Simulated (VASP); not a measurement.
# Mo3H (P6/mmm) in VASP: a series of runs

Mo3H is run at these levels: PBE; tasks: relaxation of cell and atoms.

All numbers are computed with VASP 6.6.1; they aren't measurements. Logs are shortened: lines on timing, memory, paths and dates and some standing lists are left out, and cuts for length are marked.

**1. The cell of the first run**

The structure is hexagonal, space group P6/mmm (No. 191). The conventional cell has a = 3.005 Å, b = 3.005 Å, c = 7.565 Å, α = 90.00°, β = 90.00°, γ = 120.00°. Within 2.5 Å of H (site symmetry 6/mmm) lie 2 Mo at 1.88 Å. Mo (site symmetry 6mm) has 1 H at 1.88 Å and 1 Mo at 1.91 Å within 2.5 Å. Within 2.5 Å of Mo (site symmetry 6/mmm) lie 2 Mo at 1.91 Å.

The cell was generated, and may not be a known phase.

**2. Relaxation of cell and atoms, PBE**

INCAR reads:

```
SYSTEM = Mo3H
  ALGO = Normal
  EDIFF = 1E-7
  EDIFFG = -0.08
  ENCUT = 600
  GGA = PE
  IBRION = 2
  ISIF = 3
  ISMEAR = 0
  LASPH = .True.
  LCHARG = .False.
  LREAL = .False.
  LWAVE = .False.
  NELM = 100
  NSW = 36
  PREC = Accurate
  SIGMA = 0.2
```

KPOINTS reads:

```
k-points
0
Gamma
  7 7 3
  0 0 0
```

POSCAR reads:

```
Mo3H
1.0
    3.0045415100      0.0000000000      0.0000000000
   -1.5022707500      2.6020092700      0.0000000000
    0.0000000000      0.0000000000      7.5654242200
H Mo
1 3
Direct
    0.0000000000      0.0000000000      0.0000000000
    0.0000000000      0.0000000000      0.2479888800
    0.0000000000      0.0000000000      0.7520111200
    0.0000000000      0.0000000000      0.5000000000
```

Potentials or basis: VASP PAW PBE potentials, release 64 (H, Mo_sv).

Command:

```
> cat potpaw_PBE.64/H/POTCAR potpaw_PBE.64/Mo_sv/POTCAR > POTCAR
> mpirun -np 1 vasp_std > vasp.out
```

OUTCAR:

```text
SYSTEM = Mo3H
   EDIFF = 1E-7
   EDIFFG = -0.08
   ENCUT = 600
   GGA = PE
   IBRION = 2
   ISIF = 3
   ISMEAR = 0
   LASPH = .True.
   LREAL = .False.
   NELM = 100
   NSW = 36
   PREC = Accurate

 ion  position               nearest neighbor table
   1  0.000  0.000  0.000-   2 1.88   3 1.88
   2  0.000  0.000  0.248-   1 1.88   4 1.91
   3  0.000  0.000  0.752-   1 1.88   4 1.91
   4  0.000  0.000  0.500-   2 1.91   3 1.91

  LATTYP: Found a hexagonal cell.
 ALAT       =     3.0045415100
 C/A-ratio  =     2.5179962383

  Lattice vectors:

 A1 = (   3.0045415100,   0.0000000000,   0.0000000000)
 A2 = (  -1.5022707500,   2.6020092700,   0.0000000000)
 A3 = (   0.0000000000,   0.0000000000,   7.5654242200)

Analysis of symmetry for initial positions (statically):
=====================================================================
 Subroutine PRICEL returns:
 Original cell was already a primitive cell.

 Routine SETGRP: Setting up the symmetry group for a
 hexagonal supercell.

 Subroutine GETGRP returns: Found 24 space group operations
 (whereof 24 operations were pure point group operations)
 out of a pool of 24 trial point group operations.

The static configuration has the point symmetry D_6h.

Analysis of symmetry for dynamics (positions and initial velocities):
=====================================================================
 Subroutine PRICEL returns:
 Original cell was already a primitive cell.

 Routine SETGRP: Setting up the symmetry group for a
 hexagonal supercell.

 Subroutine GETGRP returns: Found 24 space group operations
 (whereof 24 operations were pure point group operations)
 out of a pool of 24 trial point group operations.

The dynamic configuration has the point symmetry D_6h.

 Subroutine INISYM returns: Found 24 space group operations
 (whereof 24 operations are pure point group operations),
 and found     1 'primitive' translations

----------------------------------------------------------------------------------------

                                     Primitive cell

  volume of cell :      59.1453

  direct lattice vectors                    reciprocal lattice vectors
     3.004541510  0.000000000  0.000000000     0.332829484  0.192159192  0.000000000
    -1.502270750  2.602009270  0.000000000     0.000000000  0.384318385  0.000000000
     0.000000000  0.000000000  7.565424220     0.000000000  0.000000000  0.132180294

  length of vectors
     3.004541510  3.004541504  7.565424220     0.384318384  0.384318385  0.132180294

  position of ions in fractional coordinates (direct lattice)
     0.000000000  0.000000000  0.000000000
     0.000000000  0.000000000  0.247988880
     0.000000000  0.000000000  0.752011120
     0.000000000  0.000000000  0.500000000

  ion indices of the primitive-cell ions
   primitive index   ion index
                 1           1
                 2           2
                 3           3
                 4           4

----------------------------------------------------------------------------------------

 KPOINTS: k-points

Automatic generation of k-mesh.
 Grid dimensions read from file:
 generate k-points for:    7    7    3

 Generating k-lattice:

  Cartesian coordinates                     Fractional coordinates (reciprocal lattice)
     0.047547069  0.027451313  0.000000000     0.142857143  0.000000000  0.000000000
     0.000000000  0.054902626  0.000000000     0.000000000  0.142857143  0.000000000
     0.000000000  0.000000000  0.044060098     0.000000000  0.000000000  0.333333333

  Length of vectors
     0.054902626  0.054902626  0.044060098

  Shift w.r.t. Gamma in fractional coordinates (k-lattice)
     0.000000000  0.000000000  0.000000000

 Subroutine IBZKPT returns following result:
 ===========================================

 Found     16 irreducible k-points:

 Following reciprocal coordinates:
            Coordinates               Weight
  0.000000  0.000000  0.000000      1.000000
  0.142857 -0.000000  0.000000      6.000000
  0.285714 -0.000000  0.000000      6.000000
  0.428571 -0.000000  0.000000      6.000000
  0.142857  0.142857  0.000000      6.000000
  0.285714  0.142857  0.000000     12.000000
[... 8 lines left out ...]
  0.428571  0.142857  0.333333     12.000000
  0.285714  0.285714  0.333333     12.000000
   k-points           NKPTS =     16   k-points in BZ     NKDIM =     16   number of bands    NBANDS=     25
   number of dos      NEDOS =    301   number of ions     NIONS =      4
   total plane-waves  NPLWV =  34560
   dimension x,y,z NGX =    24 NGY =   24 NGZ =   60
   dimension x,y,z NGXF=    48 NGYF=   48 NGZF=  120
   ions per type =               1   3
   NGX,Y,Z   is equivalent  to a cutoff of  13.28, 13.28, 13.18 a.u.
   NGXF,Y,Z  is equivalent  to a cutoff of  26.56, 26.56, 26.37 a.u.
 SYSTEM =  Mo3H
   PREC   = accura    normal or accurate (medium, high low for compatibility)
   ISTART =      0    job   : 0-new  1-cont  2-samecut
   ICHARG =      2    charge: 1-file 2-atom 10-const
   ISPIN  =      1    spin polarized calculation?
   LNONCOLLINEAR =      F non collinear calculations
   LSORBIT =      F    spin-orbit coupling
   LASPH  =      T    aspherical Exc in radial PAW
   ENCUT  =  600.0 eV  44.10 Ry    6.64 a.u.   6.00  6.00 15.11*2*pi/ulx,y,z
   NELM   =    100;   NELMIN=  2; NELMDL= -5     # of ELM steps
   EDIFF  = 0.1E-06   stopping-criterion for ELM
   LREAL  =      F    real-space projection
   EDIFFG = -.8E-01   stopping-criterion for IOM
   NSW    =     36    number of steps for IOM
   IBRION =      2    ionic relax: 0-MD 1-quasi-New 2-CG
   NFREE  =      1    steps in history (QN), initial steepest desc. (CG)
   ISIF   =      3    stress and relaxation
   ISYM   =      2    0-nonsym 1-usesym 2-fastsym
   POTIM  = 0.5000    time-step for ionic-motion
   TEBEG  =    0.0;   TEEND  =   0.0 temperature during run
   PSTRESS=    0.0 pullay stress
   NELECT =      43.0000    total number of electrons
   NUPDOWN=      -1.0000    fix difference up-down
   EMIN   =  10.00;   EMAX   =-10.00  energy-range for DOS
   EFERMI =   0.00;   METHOD = LEGACY
   ISMEAR =     0;   SIGMA  =   0.20  broadening in eV -4-tet -1-fermi 0-gaus
   EFERMI_NEDOS =   21; number of points for ismear=-14 and -15
   IALGO  =     38    algorithm
   IMIX   =      4    mixing-type and parameters
     AMIX     =   0.40;   BMIX     =  1.00
     AMIX_MAG =   1.60;   BMIX_MAG =  1.00
  volume/ion in A,a.u.               =      14.79        99.78
  Fermi-wavevector in a.u.,A,eV,Ry     =   1.472056  2.781782 29.483112  2.166948
  Thomas-Fermi vector in A             =   2.587117
   LORBIT       =      0    0 simple, 1 ext, 2 COOP (PROOUT), +10 PAW based schemes
   GGA     = PE    functional components
   LHFCALC =     F    Hartree Fock is set to
   AEXX    =    0.0000 exact exchange contribution
   IVDW    =     0    specifies the selected vdW correction
   LEPSILON=     F    determine dielectric tensor
   LRPA    =     F    only Hartree local field effects (RPA)
 conjugate gradient relaxation of ions
 non-spin polarized calculation
 Gauss-broadening in eV      SIGMA  =   0.20
  energy-cutoff  :      600.00
  volume of cell :       59.15
 maximum number of plane-waves:      1997
   NGX = 13   NGY = 13   NGZ = 31

--------------------------------------- Ionic step        1  -------------------------------------------

 number of electron      43.0000001 magnetization

 Free energy of the ion-electron system (eV)
  ---------------------------------------------------
  ext. energy  EPLUGINS =         0.00000000
  ---------------------------------------------------
  free energy    TOTEN  =       -26.82219750 eV

  energy without entropy =      -26.76336627  energy(sigma->0) =      -26.79278189

------------------------ aborting loop because EDIFF is reached ----------------------------------------

  FORCE on cell =-STRESS in cart. coord.  units (eV):
  Direction    XX          YY          ZZ          XY          YZ          ZX
  --------------------------------------------------------------------------------------
  -------------------------------------------------------------------------------------
  Total       -3.5732647     -3.5732647     57.6193362     -0.0000000      0.0000000      0.0000000
  in kB      -96.7955597    -96.7955594   1560.8404081     -0.0000002      0.0000000      0.0000000
  external PRESSURE =     455.7497630 kB  Pullay stress =       0.0000000 kB
[... 95 lines left out ...]
  FREE ENERGIE OF THE ION-ELECTRON SYSTEM (eV)
  ---------------------------------------------------
  free  energy   TOTEN  =       -28.7428422115 eV

  energy  without entropy=      -28.5918163808  energy(sigma->0) =      -28.66732930

 E-fermi :   4.8636     XC(G=0):  -9.9875

 val. band max:        4.8597362609   @ k =   0.1429   0.1429   0.0000
 cond. band min:       4.8797781586   @ k =   0.2857  -0.0000   0.0000
 fundamental gap:      0.0200418977
 Fermi energy:         4.8636101288

 k-point     1 :       0.0000    0.0000    0.0000
  band No.  band energies     occupation
      1     -56.1423      2.00000
      2     -56.1356      2.00000
      3     -56.1348      2.00000
      4     -30.4349      2.00000
      5     -30.4311      2.00000
      6     -30.4071      2.00000
[... 437 lines left out ...]
     24       4.6748      1.81813
     25       4.8301      1.18736

 E-fermi :  10.1219     XC(G=0): -12.4814

 val. band max:       10.0987154550   @ k =   0.1429   0.1429   0.0000
 cond. band min:      10.1425459178   @ k =   0.2857  -0.0000   0.0000
 fundamental gap:      0.0438304628
 Fermi energy:        10.1218921646

 k-point     1 :       0.0000    0.0000    0.0000
  band No.  band energies     occupation
      1     -50.8333      2.00000
      2     -50.7601      2.00000
      3     -50.4452      2.00000
      4     -25.8518      2.00000
      5     -25.1374      2.00000
      6     -24.1318      2.00000
[... 437 lines left out ...]
     24      10.8809      0.00000
     25      11.5038      0.00000

[... ionic steps 4 to 14 ...]

--------------------------------------- Ionic step       15  -------------------------------------------

 number of electron      42.9999995 magnetization

------------------------ aborting loop because EDIFF is reached ----------------------------------------

  FORCE on cell =-STRESS in cart. coord.  units (eV):
  Direction    XX          YY          ZZ          XY          YZ          ZX
  --------------------------------------------------------------------------------------
  -------------------------------------------------------------------------------------
  Total        0.1967762      0.1967762     -0.5524870      0.0000000      0.0000000      0.0000000
  in kB        5.5090195      5.5090195    -15.4676345      0.0000000      0.0000000      0.0000000
  external PRESSURE =      -1.4831985 kB  Pullay stress =       0.0000000 kB
[... 61 lines left out ...]
  energy  without entropy=      -32.3496681207  energy(sigma->0) =      -32.38405247

--------------------------------------- Ionic step       17  -------------------------------------------

 number of electron      43.0000001 magnetization

 Free energy of the ion-electron system (eV)
  ---------------------------------------------------
  ext. energy  EPLUGINS =         0.00000000
  ---------------------------------------------------
  free energy    TOTEN  =       -32.42034937 eV

  energy without entropy =      -32.35179429  energy(sigma->0) =      -32.38607183

 E-fermi :   9.7967     XC(G=0): -12.3332

 val. band max:        9.7701174788   @ k =   0.1429  -0.0000   0.3333
 cond. band min:       9.9923751000   @ k =   0.4286  -0.0000   0.3333
 fundamental gap:      0.2222576212
 Fermi energy:         9.7966934649

 k-point     1 :       0.0000    0.0000    0.0000
  band No.  band energies     occupation
      1     -51.2137      2.00000
      2     -51.1759      2.00000
      3     -51.0422      2.00000
      4     -25.8409      2.00000
      5     -25.4499      2.00000
      6     -24.7895      2.00000
[... 468 lines left out ...]
  FREE ENERGIE OF THE ION-ELECTRON SYSTEM (eV)
  ---------------------------------------------------
  free  energy   TOTEN  =       -32.4203493655 eV

  energy  without entropy=      -32.3517942906  energy(sigma->0) =      -32.38607183

 reached required accuracy - stopping structural energy minimisation
```

Run time: 5.3 min. Hardware: 1 thread of Intel Xeon 6975P-C (Granite Rapids), shared host; peak memory 0.2 GiB.

Results:

| Item | Value |
| --- | --- |
| Free energy | -32.4203 eV |
| Relaxed volume | 14.23 Å³/atom |
| Relaxed cell | a = 2.729 Å, b = 2.729 Å, c = 8.824 Å, α = 90.00°, β = 90.00°, γ = 120.00° |
| Space group after relaxing (to 0.1 Å) | P6/mmm (No. 191) |
| Energy gained by relaxing | 1399.5 meV/atom |
| Ionic steps | 17 |
| Pressure after relaxing | 0.2 GPa |
| Largest force after relaxing | 0.020 eV/Å |
| Band gap on the k mesh | zero (an odd number of electrons rules out a gap without spin polarisation) |

Forces in eV/Å, atoms in the order of the input:
```
H    0.000  0.000  0.000
Mo   0.000  0.000 -0.020
Mo   0.000  0.000  0.020
Mo   0.000  0.000  0.000
```

Stress tensor (GPa, compression positive):
```
0.12 0.00 0.00
0.00 0.12 0.00
0.00 0.00 0.50
```

The path:
| step | energy change (eV) | largest force (eV/Å) | pressure (GPa) | volume (Å³) |
| --- | --- | --- | --- | --- |
| 1 | 0.0000 | 15.1703 | 45.57 | 59.15 |
| 2 | -1.8155 | 0.9469 | -21.88 | 91.79 |
| 3 | -1.9206 | 0.8140 | -22.22 | 89.79 |
| 4 | -2.0131 | 0.6899 | -22.71 | 88.05 |
| 5 | -3.4661 | 0.9719 | -26.28 | 74.23 |
| 6 | -4.6452 | 1.2447 | -20.31 | 66.85 |
| 7 | -4.9089 | 0.6471 | -10.91 | 63.04 |
| 8 | -4.9058 | 0.9874 | -13.51 | 63.83 |
| 9 | -4.9136 | 0.8453 | -12.28 | 63.43 |
| 10 | -5.4770 | 0.4170 | 7.30 | 55.23 |
| 11 | -5.4921 | 0.2222 | 3.74 | 56.21 |
| 12 | -5.5565 | 0.3388 | -0.20 | 57.38 |
| 13 | -5.5655 | 0.3904 | -2.34 | 58.06 |
| 14 | -5.5868 | 0.2899 | 0.16 | 57.12 |
| 15 | -5.5872 | 0.3144 | -0.15 | 57.23 |
| 16 | -5.5962 | 0.1500 | 0.06 | 57.05 |
| 17 | -5.5982 | 0.0199 | 0.24 | 56.92 |

Final structure:
```
H Mo
1.0
     2.72924    0.00000    0.00000
    -1.36462    2.36359    0.00000
     0.00000    0.00000    8.82415
H Mo
1 3
Direct
  0.00000 0.00000 0.00000
  0.00000 0.00000 0.20494
  0.00000 0.00000 0.79506
  0.00000 0.00000 0.50000
```

Levels at points of the mesh, in eV from the Fermi level:
```tsv
k point	band 19	band 20	band 21	band 22	band 23	band 24	band 25
(0.00, 0.00, 0.00)	-0.75	-0.75	-0.42	-0.42	-0.23	-0.23	1.42
```

Caveat: the highest band isn't always empty, so the run may have too few bands; a cell axis changed by over 15 % at a fixed basis, so the end point is rough.

**3. Relaxation of cell and atoms, PBE**

This run uses another cell than the first one, of 18.37 Å³/atom.

INCAR reads:

```
SYSTEM = Mo3H
PREC     = Accurate       ! precision mode
ENCUT    = 600            ! plane-wave cutoff, eV
EDIFF    = 1E-6           ! SCF threshold, eV
ISMEAR   = 0              ! smearing method
SIGMA    = 0.2            ! smearing width, eV
LREAL    = .False.        ! projectors in reciprocal space
LASPH    = .True.         ! aspherical terms in the spheres
NELM     = 100            ! most SCF steps
ALGO     = Normal         ! electronic algorithm
ISIF     = 3              ! what is computed and relaxed
LWAVE    = .False.        ! write WAVECAR
LCHARG   = .False.        ! write CHGCAR
GGA      = PE             ! functional
IBRION   = 2              ! ionic algorithm
NSW      = 36             ! ionic steps
EDIFFG   = -0.08          ! ionic threshold
```

KPOINTS reads:

```
Automatic mesh
0
Gamma
  5 5 5
  0 0 0
```

POSCAR reads:

```
Mo3H
1.0
    4.4364498900      0.0000000000      0.0000000000
   -2.2182249500      3.8420783100      0.0000000000
    0.0000000000      0.0000000000      4.3106259500
H Mo
1 3
Direct
    0.0000000000      0.0000000000      0.0000000000
    0.3333333300      0.6666666700      0.5000000000
    0.6666666700      0.3333333300      0.5000000000
    0.0000000000      0.0000000000      0.5000000000
```

Potentials or basis: VASP PAW PBE potentials, release 64 (H, Mo_sv).

Command:

```
> cat potpaw_PBE.64/H/POTCAR potpaw_PBE.64/Mo_sv/POTCAR > POTCAR
> mpirun -np 1 vasp_std > vasp.out
```

Run time: 2.4 min. Hardware: 1 thread of Intel Xeon 6975P-C (Granite Rapids), shared host; peak memory 0.22 GiB.

Results (log left out):

* Free energy: -31.2370 eV
* Relaxed volume: 15.21 Å³/atom
* Relaxed cell: a = 4.616 Å, b = 4.616 Å, c = 3.296 Å, α = 90.00°, β = 90.00°, γ = 120.00°
* Space group after relaxing (to 0.1 Å): P6/mmm (No. 191)
* Energy gained by relaxing: 476.8 meV/atom
* Ionic steps: 12
* Pressure after relaxing: 0.3 GPa

Stress tensor (GPa, compression positive):
```
0.41 0.00 0.00
0.00 0.41 0.00
0.00 0.00 0.22
```

Step by step:
| step | energy change (eV) | largest force (eV/Å) | pressure (GPa) | volume (Å³) |
| --- | --- | --- | --- | --- |
| 1 | 0.0000 | 0.0000 | 3.09 | 73.48 |
| 2 | -0.6891 | 0.0000 | -13.95 | 76.77 |
| 3 | -0.6905 | 0.0000 | -14.11 | 76.81 |
| 4 | -1.1663 | 0.0000 | -15.14 | 73.05 |
| 5 | -0.9877 | 0.0000 | -1.61 | 60.91 |
| 6 | -1.5307 | 0.0000 | -14.30 | 68.62 |
| 7 | -1.5721 | 0.0000 | -13.09 | 66.91 |
| 8 | -1.8848 | 0.0000 | -2.76 | 61.78 |
| 9 | -1.9000 | 0.0000 | 0.34 | 60.57 |
| 10 | -1.9001 | 0.0000 | 0.66 | 60.45 |
| 11 | -1.9055 | 0.0000 | 0.48 | 60.64 |
| 12 | -1.9073 | 0.0000 | 0.35 | 60.83 |

Final structure:
```
H Mo
1.0
     4.61643    0.00000    0.00000
    -2.30822    3.99795    0.00000
     0.00000    0.00000    3.29601
H Mo
1 3
Direct
  0.00000 0.00000 0.00000
  0.33333 0.66667 0.50000
  0.66667 0.33333 0.50000
  0.00000 0.00000 0.50000
```

Levels at points of the mesh, in eV from the Fermi level:
```
           k point  band 19  band 20  band 21  band 22  band 23  band 24  band 25
(0.00, 0.00, 0.00)    -1.29    -0.56    -0.56    -0.49    -0.49    -0.49    -0.41
```

Caveat: the volume moved by over 15 % at a fixed basis, so the end points are rough; the highest band isn't always empty, so the run may have too few bands.

The gap in the log of VASP goes by the Fermi energy; the results here count the filled bands.

Refining the calculation:

There is a warning in the output of one of the VASP runs behind these results (Mo3H, PBE, 5×5×5 mesh):

```
Your highest band is occupied at some k-points! Unless you are
performing a calculation for an insulator or semiconductor, without
unoccupied bands, you have included TOO FEW BANDS!! Please increase
the parameter NBANDS in file INCAR to ensure that the highest band
is unoccupied at all k-points. It is always recommended to include
a few unoccupied bands to accelerate the convergence of
molecular-dynamics runs (even for insulators or semiconductors),
since the presence of unoccupied bands improves wavefunction
prediction and helps to suppress 'band-crossings'.
```

With 25 bands the highest one wasn't always empty. A run without an empty band can't tell whether further states should be occupied, and if they should, its results are off.

So the calculation was run again with this line in the INCAR, all else as before:

```
NBANDS = 35
```

The warning no longer appears.

|  | first run | second run |
| --- | --- | --- |
| energy per atom, σ → 0 (eV) | -7.7953 | -7.7969 |
| relaxed volume per atom (Å³) | 15.21 | 15.21 |
| relaxed length of the first cell vector (Å) | 4.616 | 4.614 |
| relaxed length of the third cell vector (Å) | 3.296 | 3.300 |

Here the values hardly move, which could only be known by checking.

Both runs used VASP 6.6.1, the later one in a build with local bug fixes. The second took 184 s on one core of an Intel Xeon 6975P-C, on a shared host.
